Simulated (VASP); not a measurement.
# Si (Fd-3m) in VASP: settings compared, part 2 of 2

VASP 6.6.1. Earlier steps stand in the parts before.

### Step 3. G0W0 quasiparticle levels, PBE

The input, POSCAR:

```
Si
1.0
    0.0000000000      2.7218511865      2.7218511865
    2.7218511865      0.0000000000      2.7218511865
    2.7218511865      2.7218511865      0.0000000000
Si
2
Direct
    0.5000000000      0.5000000000      0.5000000000
    0.7500000000      0.7500000000      0.7500000000
```

The input, INCAR.step1:

```
  PREC = Accurate
  ENCUT = 450
  EDIFF = 1E-8
  ISMEAR = 0
  SIGMA = 0.01
  LREAL = False
  LASPH = True
  NELM = 100
  ALGO = Fast
  LWAVE = True
  LCHARG = False
  GGA = PE
```

The input, INCAR.step2:

```
  PREC = Accurate
  ENCUT = 450
  EDIFF = 1E-8
  ISMEAR = 0
  SIGMA = 0.01
  LREAL = False
  LASPH = True
  NELM = 1
  ALGO = Exact
  LWAVE = True
  LCHARG = False
  GGA = PE
  NBANDS = 34
  LOPTICS = True
  ISTART = 1
```

The input, INCAR.step3:

```
  PREC = Accurate
  ENCUT = 450
  EDIFF = 1E-8
  ISMEAR = 0
  SIGMA = 0.01
  LREAL = False
  LASPH = True
  ALGO = EVGW0
  LWAVE = False
  LCHARG = False
  GGA = PE
  NELMGW = 1
  NBANDS = 34
  ENCUTGW = 170
  NOMEGA = 50
  PRECFOCK = Fast
  ISTART = 1
  NBANDSGW = 12
```

The input, KPOINTS:

```
regular mesh
0
Gamma
  4 4 4
```

Potentials or basis: VASP PAW PBE potentials, release 64 (Si_GW).

Started as:

```
$ cat potpaw_PBE.64/Si_GW/POTCAR > POTCAR
$ cp INCAR.step1 INCAR
$ mpirun -np 1 vasp_std > vasp.out
$ cp INCAR.step2 INCAR
$ mpirun -np 1 vasp_std > vasp.out
$ cp INCAR.step3 INCAR
$ mpirun -np 1 vasp_std > vasp.out
```

OUTCAR:

```text
PREC = Accurate
   ENCUT = 450
   EDIFF = 1E-8
   ISMEAR = 0
   LREAL = False
   LASPH = True
   GGA = PE
   NELMGW = 1
   ENCUTGW = 170
   PRECFOCK = Fast
   ISTART = 1

 ion  position               nearest neighbor table
   1  0.500  0.500  0.500-   2 2.36   2 2.36   2 2.36   2 2.36
   2  0.750  0.750  0.750-   1 2.36   1 2.36   1 2.36   1 2.36

  LATTYP: Found a face centered cubic cell.
 ALAT       =     5.4437023730

  Lattice vectors:

 A1 = (   0.0000000000,   2.7218511865,   2.7218511865)
 A2 = (   2.7218511865,   0.0000000000,   2.7218511865)
 A3 = (   2.7218511865,   2.7218511865,   0.0000000000)

Analysis of symmetry for initial positions (statically):
[... 151 lines left out ...]
   ENCUTGWSOFT         = 136.0    soft cutoff for Coulomb kernel in GW response function in eV
   ENCUTLF             =  -1.0    cutoff for local field effects
   NELMGW              =     1    number of iterations in solving QP/BSE equation
   NELMHF              =     1    number of iterations in the inner HF iteration
   NKREDLFX            =     1    NKREDLFY  =   1   NKREDLFZ  =   1
 non-spin polarized calculation
 Gauss-broadening in eV      SIGMA  =   0.01
  energy-cutoff  :      450.00
  volume of cell :       40.33
 maximum number of plane-waves:       893
 NGX is ok and might be reduce to    28
  NGX = 16; NGY = 16; NGZ = 16
   NGX = 13   NGY = 13   NGZ = 13
 maximum number of plane-waves:       210

 QP shifts <psi_nk| G(iteration)W_0 |psi_nk>: iteration 1
 for sc-GW calculations column KS-energies equals QP-energies in previous step
 and V_xc(KS)=  KS-energies - (<T + V_ion + V_H > + <T+V_H+V_ion>^1  + <V_x>^1)

 k-point   1 :       0.0000    0.0000    0.0000
  band No.  KS-energies  QP-energies   sigma(KS)   V_xc(KS)     V^pw_x(r,r')   Z            occupation Imag(sigma)

      1      -6.4847      -6.7116     -10.7758     -10.4406     -17.4669       0.6769       2.0000       1.2419
      2       5.4367       5.3400     -11.5288     -11.4016     -13.0150       0.7603       2.0000       0.0538
      3       5.4367       5.3400     -11.5288     -11.4016     -13.0150       0.7603       2.0000       0.0538
      4       5.4367       5.3400     -11.5288     -11.4016     -13.0150       0.7603       2.0000       0.0538
      5       7.9779       8.4840      -9.4142     -10.0847      -5.5644       0.7548       0.0000      -0.0940
      6       7.9779       8.4840      -9.4142     -10.0847      -5.5644       0.7548       0.0000      -0.0940
      7       7.9779       8.4840      -9.4142     -10.0847      -5.5644       0.7548       0.0000      -0.0940
      8       8.7173       9.3561     -10.1931     -11.0474      -5.8596       0.7477       0.0000      -0.1138
      9      13.1363      13.7917      -9.1122      -9.9890      -4.1863       0.7476       0.0000      -0.2651
     10      13.1363      13.7917      -9.1122      -9.9890      -4.1863       0.7476       0.0000      -0.2651
     11      13.3639      13.4203      -7.6325      -7.7060      -2.5880       0.7678       0.0000      -0.3200
     12      16.6395      16.8509      -8.0311      -8.3080      -2.2329       0.7636       0.0000      -0.6330
[... 100 lines left out ...]
      1      -2.2022      -2.3834     -11.2420     -10.9802     -16.0628       0.6923       2.0000       0.5513
      2      -2.2022      -2.3834     -11.2420     -10.9802     -16.0628       0.6923       2.0000       0.5513
      3       1.6015       1.3312     -10.3761     -10.0065     -12.9031       0.7315       2.0000       0.1398
      4       1.6015       1.3312     -10.3761     -10.0065     -12.9031       0.7315       2.0000       0.1398
      5       9.6977      10.0596      -9.0881      -9.5652      -4.8833       0.7587       0.0000      -0.1470
      6       9.6977      10.0596      -9.0881      -9.5652      -4.8833       0.7587       0.0000      -0.1470
      7      10.3986      10.9361      -9.3864     -10.1070      -4.6788       0.7459       0.0000      -0.1907
      8      10.3986      10.9361      -9.3864     -10.1070      -4.6788       0.7459       0.0000      -0.1907
      9      15.9633      16.5718      -9.8535     -10.6909      -3.8811       0.7266       0.0000      -0.6039
     10      15.9633      16.5718      -9.8535     -10.6909      -3.8811       0.7266       0.0000      -0.6039
     11      18.4037      19.0518      -9.5485     -10.4242      -3.3866       0.7401       0.0000      -0.8169
     12      18.4037      19.0518      -9.5485     -10.4242      -3.3866       0.7401       0.0000      -0.8169
```

OUTCAR.step1:

```text
PREC = Accurate
   ENCUT = 450
   EDIFF = 1E-8
   ISMEAR = 0
   LREAL = False
[... 295 lines left out ...]
      2.72185      2.72185      2.72185        -0.000000      0.000000     -0.000000
      4.08278      4.08278      4.08278         0.000000     -0.000000      0.000000
 -----------------------------------------------------------------------------------
    total drift:                                0.000000      0.000000     -0.000000

  FREE ENERGIE OF THE ION-ELECTRON SYSTEM (eV)
  ---------------------------------------------------
  free  energy   TOTEN  =       -10.6554443803 eV

  energy  without entropy=      -10.6554443803  energy(sigma->0) =      -10.65544438
```

It took 47 s on 1 thread of Intel Xeon Platinum 8259CL at 2.50GHz (Skylake/Cascade Lake), shared host; peak memory 0.3 GiB.

Results:

```
Band gap on the k mesh, mean-field level : 0.71 eV, indirect (least direct gap 2.54 eV)
Quasiparticle gap                        : 1.09 eV
Least direct quasiparticle gap           : 3.14 eV
```

Caveat: the k mesh is coarse (spacing up to 0.50 Å⁻¹), so the values aren't converged; screening cutoff and mesh are small and nothing is extrapolated, so the quasiparticle values aren't converged. A k mesh can miss the band edges.

### Step 4. G0W0 quasiparticle levels, LDA

POSCAR is that of step 3.

INCAR.step1, as its differences from that of step 3:

```diff
@@ -11,2 +11,2 @@
   LCHARG = False
-  GGA = PE
+  GGA = CA
```

INCAR.step2, as its differences from that of step 3:

```diff
@@ -11,4 +11,4 @@
   LCHARG = False
-  GGA = PE
-  NBANDS = 34
+  GGA = CA
+  NBANDS = 124
   LOPTICS = True
```

INCAR.step3, as its differences from that of step 3:

```diff
@@ -10,6 +10,6 @@
   LCHARG = False
-  GGA = PE
+  GGA = CA
   NELMGW = 1
-  NBANDS = 34
-  ENCUTGW = 170
+  NBANDS = 124
+  ENCUTGW = 120
   NOMEGA = 50
```

KPOINTS is that of step 3.

Potentials or basis: VASP PAW LDA potentials, release 64 (Si_GW).

Started as:

```
$ cat potpaw_LDA.64/Si_GW/POTCAR > POTCAR
$ cp INCAR.step1 INCAR
$ mpirun -np 1 vasp_std > vasp.out
$ cp INCAR.step2 INCAR
$ mpirun -np 1 vasp_std > vasp.out
$ cp INCAR.step3 INCAR
$ mpirun -np 1 vasp_std > vasp.out
```

OUTCAR:

```text
PREC = Accurate
   ENCUT = 450
   EDIFF = 1E-8
   ISMEAR = 0
   LREAL = False
   LASPH = True
   GGA = CA
   NELMGW = 1
   ENCUTGW = 120
   PRECFOCK = Fast
   ISTART = 1

 ion  position               nearest neighbor table
   1  0.500  0.500  0.500-   2 2.36   2 2.36   2 2.36   2 2.36
   2  0.750  0.750  0.750-   1 2.36   1 2.36   1 2.36   1 2.36

  LATTYP: Found a face centered cubic cell.
 ALAT       =     5.4437023730

  Lattice vectors:

 A1 = (   0.0000000000,   2.7218511865,   2.7218511865)
 A2 = (   2.7218511865,   0.0000000000,   2.7218511865)
 A3 = (   2.7218511865,   2.7218511865,   0.0000000000)

Analysis of symmetry for initial positions (statically):
=====================================================================
 Subroutine PRICEL returns:
 Original cell was already a primitive cell.

 Routine SETGRP: Setting up the symmetry group for a
 face centered cubic supercell.

 Subroutine GETGRP returns: Found 48 space group operations
 (whereof 24 operations were pure point group operations)
 out of a pool of 48 trial point group operations.

The static configuration has the point symmetry T_d .
 The point group associated with its full space group is O_h .

Analysis of symmetry for dynamics (positions and initial velocities):
=====================================================================
 Subroutine PRICEL returns:
 Original cell was already a primitive cell.

 Routine SETGRP: Setting up the symmetry group for a
 face centered cubic supercell.

 Subroutine GETGRP returns: Found 48 space group operations
 (whereof 24 operations were pure point group operations)
 out of a pool of 48 trial point group operations.

The dynamic configuration has the point symmetry T_d .
 The point group associated with its full space group is O_h .

 Subroutine INISYM returns: Found 48 space group operations
 (whereof 24 operations are pure point group operations),
 and found     1 'primitive' translations

----------------------------------------------------------------------------------------

                                     Primitive cell

  volume of cell :      40.3295

  direct lattice vectors                    reciprocal lattice vectors
     0.000000000  2.721851186  2.721851186    -0.183698507  0.183698507  0.183698507
     2.721851186  0.000000000  2.721851186     0.183698507 -0.183698507  0.183698507
     2.721851186  2.721851186  0.000000000     0.183698507  0.183698507 -0.183698507

  length of vectors
     3.849278863  3.849278863  3.849278863     0.318175148  0.318175148  0.318175148

  position of ions in fractional coordinates (direct lattice)
     0.500000000  0.500000000  0.500000000
     0.750000000  0.750000000  0.750000000

  ion indices of the primitive-cell ions
   primitive index   ion index
                 1           1
                 2           2

[... 22 lines left out ...]
 ===========================================

 Found      8 irreducible k-points:

 Following reciprocal coordinates:
            Coordinates               Weight
  0.000000  0.000000  0.000000      1.000000
  0.250000  0.000000  0.000000      8.000000
  0.500000  0.000000  0.000000      4.000000
  0.250000  0.250000  0.000000      6.000000
  0.500000  0.250000  0.000000     24.000000
 -0.250000  0.250000  0.000000     12.000000
  0.500000  0.500000  0.000000      3.000000
 -0.250000  0.500000  0.250000      6.000000
   k-points           NKPTS =      8   k-points in BZ     NKDIM =     64   number of bands    NBANDS=    124
   number of dos      NEDOS =    301   number of ions     NIONS =      2
   total plane-waves  NPLWV =  21952
   dimension x,y,z NGX =    28 NGY =   28 NGZ =   28
   dimension x,y,z NGXF=    56 NGYF=   56 NGZF=   56
   ions per type =               2
   NGX,Y,Z   is equivalent  to a cutoff of  12.09, 12.09, 12.09 a.u.
   NGXF,Y,Z  is equivalent  to a cutoff of  24.19, 24.19, 24.19 a.u.
 SYSTEM =  unknown system
   PREC   = accura    normal or accurate (medium, high low for compatibility)
   ISTART =      1    job   : 0-new  1-cont  2-samecut
   ICHARG =      0    charge: 1-file 2-atom 10-const
   ISPIN  =      1    spin polarized calculation?
   LNONCOLLINEAR =      F non collinear calculations
   LSORBIT =      F    spin-orbit coupling
   LASPH  =      T    aspherical Exc in radial PAW
   ENCUT  =  450.0 eV  33.07 Ry    5.75 a.u.   6.66  6.66  6.66*2*pi/ulx,y,z
   NELM   =     60;   NELMIN=  2; NELMDL=  0     # of ELM steps
   EDIFF  = 0.1E-07   stopping-criterion for ELM
   LREAL  =      F    real-space projection
   EDIFFG = 0.1E-06   stopping-criterion for IOM
   NSW    =      0    number of steps for IOM
   IBRION =     -1    ionic relax: 0-MD 1-quasi-New 2-CG
   NFREE  =      0    steps in history (QN), initial steepest desc. (CG)
   ISIF   =      0    stress and relaxation
   ISYM   =      3    0-nonsym 1-usesym 2-fastsym
   POTIM  = 0.5000    time-step for ionic-motion
   TEBEG  =    0.0;   TEEND  =   0.0 temperature during run
   PSTRESS=    0.0 pullay stress
   NELECT =       8.0000    total number of electrons
   NUPDOWN=      -1.0000    fix difference up-down
   EMIN   =  10.00;   EMAX   =-10.00  energy-range for DOS
   EFERMI =   0.00;   METHOD = LEGACY
   ISMEAR =     0;   SIGMA  =   0.01  broadening in eV -4-tet -1-fermi 0-gaus
   EFERMI_NEDOS =   21; number of points for ismear=-14 and -15
   IALGO  =     38    algorithm
   IMIX   =      4    mixing-type and parameters
     AMIX     =   0.40;   BMIX     =  1.00
     AMIX_MAG =   1.60;   BMIX_MAG =  1.00
  volume/ion in A,a.u.               =      20.16       136.08
  Fermi-wavevector in a.u.,A,eV,Ry     =   0.954766  1.804247 12.402783  0.911579
  Thomas-Fermi vector in A             =   2.083543
   LORBIT       =      0    0 simple, 1 ext, 2 COOP (PROOUT), +10 PAW based schemes
   GGA     = CA    functional components
   LHFCALC =     T    Hartree Fock is set to
   PRECFOCK=fast      Normal, Fast or Accurate (Low or Medium for compatibility)
   ENCUT4O =  -1.0   cutoff for four orbital integrals eV
   NKREDX  =     1    reduce k-point grid by
   NKREDY  =     1    reduce k-point grid by
   NKREDZ  =     1    reduce k-point grid by
   AEXX    =    1.0000 exact exchange contribution
   HFSCREEN=    0.0000 screening length (either q_TF or 0.3 A-1)
   HFSCREENC=   0.0000 screening length for correlation (either q_TF or 0.3 A-1)
   ENCUTFOCK=  -1.0 apply spherical cutoff to Coloumb kernel
   IVDW    =     0    specifies the selected vdW correction
   LEPSILON=     F    determine dielectric tensor
   LRPA    =     F    only Hartree local field effects (RPA)
   LRPAFORCE           =     F    calculate RPA forces
   ENCUTGW             = 120.0    cutoff for response function in eV
   ENCUTGWSOFT         =  96.0    soft cutoff for Coulomb kernel in GW response function in eV
   ENCUTLF             =  -1.0    cutoff for local field effects
   NELMGW              =     1    number of iterations in solving QP/BSE equation
   NELMHF              =     1    number of iterations in the inner HF iteration
   NKREDLFX            =     1    NKREDLFY  =   1   NKREDLFZ  =   1
 non-spin polarized calculation
 Gauss-broadening in eV      SIGMA  =   0.01
  energy-cutoff  :      450.00
  volume of cell :       40.33
 maximum number of plane-waves:       893
 NGX is ok and might be reduce to    28
  NGX = 16; NGY = 16; NGZ = 16
   NGX = 13   NGY = 13   NGZ = 13
 maximum number of plane-waves:       125
 NGX is ok and might be reduce to    14

 QP shifts <psi_nk| G(iteration)W_0 |psi_nk>: iteration 1
 for sc-GW calculations column KS-energies equals QP-energies in previous step
 and V_xc(KS)=  KS-energies - (<T + V_ion + V_H > + <T+V_H+V_ion>^1  + <V_x>^1)

 k-point   1 :       0.0000    0.0000    0.0000
  band No.  KS-energies  QP-energies   sigma(KS)   V_xc(KS)     V^pw_x(r,r')   Z            occupation Imag(sigma)

      1      -6.5306      -6.8929     -11.1229     -10.5869     -17.4474       0.6760       2.0000       1.2101
      2       5.3927       5.0451     -12.0110     -11.5540     -12.9655       0.7605       2.0000       0.0918
      3       5.3927       5.0451     -12.0110     -11.5540     -12.9655       0.7605       2.0000       0.0918
      4       5.3927       5.0451     -12.0110     -11.5540     -12.9655       0.7605       2.0000       0.0918
      5       7.8953       8.1883      -9.9087     -10.2964      -5.5682       0.7559       0.0000      -0.0555
      6       7.8953       8.1883      -9.9087     -10.2964      -5.5682       0.7559       0.0000      -0.0555
      7       7.8953       8.1883      -9.9087     -10.2964      -5.5682       0.7559       0.0000      -0.0555
      8       8.5137       8.9970     -10.7169     -11.3635      -5.9215       0.7475       0.0000      -0.0768
      9      13.0057      13.1162      -8.0517      -8.1953      -2.6289       0.7695       0.0000      -0.2762
     10      13.1026      13.4191      -9.7120     -10.1424      -4.1597       0.7354       0.0000      -0.1793
     11      13.1026      13.4191      -9.7120     -10.1424      -4.1597       0.7354       0.0000      -0.1793
     12      16.4386      16.5861      -8.4329      -8.6278      -2.2391       0.7564       0.0000      -0.5156
[... 100 lines left out ...]
      1      -2.2422      -2.6000     -11.6451     -11.1308     -16.0457       0.6957       2.0000       0.5500
      2      -2.2422      -2.6000     -11.6451     -11.1308     -16.0457       0.6957       2.0000       0.5500
      3       1.5231       1.1082     -10.7416     -10.1724     -12.8475       0.7290       2.0000       0.1475
      4       1.5231       1.1082     -10.7416     -10.1724     -12.8475       0.7290       2.0000       0.1475
      5       9.5559       9.7714      -9.5351      -9.8203      -4.8887       0.7559       0.0000      -0.0946
      6       9.5559       9.7714      -9.5351      -9.8203      -4.8887       0.7559       0.0000      -0.0946
      7      10.2752      10.6109      -9.9033     -10.3583      -4.6918       0.7379       0.0000      -0.1351
      8      10.2752      10.6109      -9.9033     -10.3583      -4.6918       0.7379       0.0000      -0.1351
      9      15.8215      16.1740     -10.4802     -10.9627      -3.8744       0.7307       0.0000      -0.5411
     10      15.8215      16.1740     -10.4802     -10.9627      -3.8744       0.7307       0.0000      -0.5411
     11      18.2555      18.6160     -10.1854     -10.6780      -3.3773       0.7319       0.0000      -0.7251
     12      18.2555      18.6160     -10.1854     -10.6780      -3.3773       0.7319       0.0000      -0.7251
```

Wall time 77 s (1 thread of Intel Xeon Platinum 8259CL at 2.50GHz (Skylake/Cascade Lake), shared host); peak memory 0.31 GiB.

What came out:

```yaml
Band_gap_on_the_k_mesh_mean-field_level: 0.59 eV, indirect (least direct gap 2.50 eV)
Quasiparticle_gap: 1.12 eV
Least_direct_quasiparticle_gap: 3.14 eV
```

Caveat: the k mesh is coarse (spacing up to 0.50 Å⁻¹), so the values aren't converged; screening cutoff and mesh are small and nothing is extrapolated, so the quasiparticle values aren't converged.

Checking the settings:

There is a warning in the output of one of the VASP runs behind these results (Si, GW on LDA, 4×4×4 mesh):

```
Automatic setting of frequency mesh for GW failed. Frequency mesh
properly not suitable for determining QP energies. Consider
increasing number of kpoints.
```

The frequency grid, with NOMEGA = 50 and OMEGAMAX left to VASP, is too coarse for a Kohn–Sham gap of 0.59 eV. The warning speaks of k-points, but it appears when OMEGAMAX/NOMEGA is more than about half the Kohn–Sham gap, and a denser frequency grid ends it on the same k mesh.

The run was repeated with these lines in the INCAR, all else as before:

```
NOMEGA = 112
OMEGAMAX = 30
```

The warning no longer appears. A third run, with NOMEGA = 208, tests whether that is enough.

|  | first run | second run | third run |
| --- | --- | --- | --- |
| quasiparticle gap (eV) | 1.12 | 1.12 | 1.11 |
| least direct quasiparticle gap (eV) | 3.14 | 3.12 | 3.11 |

Here the coarse grid did little harm: the three values of the gap lie within 0.01 eV, and those of the direct gap within 0.03 eV. That could only be known by checking. The k mesh, the bands and the response cutoff are unchanged, so this says nothing about their convergence.

All runs used VASP 6.6.1, the later ones in a build with local bug fixes that don't change this comparison. The second took 56 s on one core of an Intel Xeon 6975P-C, on a shared host.
